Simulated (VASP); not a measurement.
**Ga3Sb: single point with PBE**

Crystal: Ga3Sb.

```
Ga Sb
1.0
     4.27780    0.00000    0.00000
     0.00000    8.55560    0.00000
     0.00000    0.00000    4.81689
Ga Sb
6 2
Direct
  0.00000 0.25000 0.50000
  0.00000 0.75000 0.50000
  0.50000 0.00000 0.50000
  0.50000 0.50000 0.50000
  0.00000 0.00000 0.00000
  0.00000 0.50000 0.00000
  0.50000 0.25000 0.00000
  0.50000 0.75000 0.00000
```

The cell was built by a generator and needn't be a form met in nature.

| Quantity | Value |
| --- | --- |
| Program | VASP 6.6.1 |
| Task | single point |
| Functional | PBE |
| Potentials or basis | VASP PAW PBE potentials, release 64 (Ga_d, Sb) |
| Cutoff | 520 eV |
| k mesh | 5 × 3 × 5 |
| Occupations | gaussian, width 0.15 eV |
| Spin | no spin polarisation |
| Further INCAR settings | PREC = Normal; LREAL = Auto; ALGO = Fast; EDIFF = 1e-05 |

| Property | Result |
| --- | --- |
| Pressure | 0.2 GPa |
| Band gap on the k mesh | none (metal or under the smearing width) |

Stress tensor (GPa, compression positive):
```
-0.08  0.00  0.00
 0.00  0.39  0.00
 0.00  0.00  0.14
```

Levels at points of the mesh, in eV from the Fermi level:
```
           k point  band 42  band 43  band 44  band 45  band 46  band 47
(0.00, 0.00, 0.00)    -2.30    -1.20    -1.01     0.16     0.39     0.85
```

Run time: 44 s on 1 thread of Intel(R) Xeon(R) Platinum 8488C (Sapphire Rapids), with other jobs on the host, peak memory 0.23 GiB.

The run has no spin-orbit coupling, so splittings on Sb are missing.

A second look at the settings:

The output of the VASP run above holds a warning:

```
You have a (more or less) 'small supercell' and for smaller cells
it is recommended to use the reciprocal-space projection scheme!
The real-space optimization is not efficient for small cells and it
is also less accurate ...
Therefore, set LREAL=.FALSE. in the INCAR file.
```

LREAL = Auto evaluates the projectors on a real-space grid. That approximation is meant to save time in large cells, and LREAL = .FALSE. avoids its error.

The run was repeated with this line in the INCAR, and nothing else changed:

```
LREAL = .FALSE.
```

The warning no longer appears.

|  | first run | second run |
| --- | --- | --- |
| pressure (GPa) | 0.15 | 0.15 |

Here the values hardly move, which could only be known by checking.

Both runs used VASP 6.6.1, the later one in a build with local bug fixes. The second took 96 s on one core of an Intel Xeon Platinum 8375C, on a shared host.

The calculation was launched with:

```sh
cat potpaw_PBE.64/Ga_d/POTCAR potpaw_PBE.64/Sb/POTCAR > POTCAR
mpirun -np 1 vasp_std > vasp.out
```
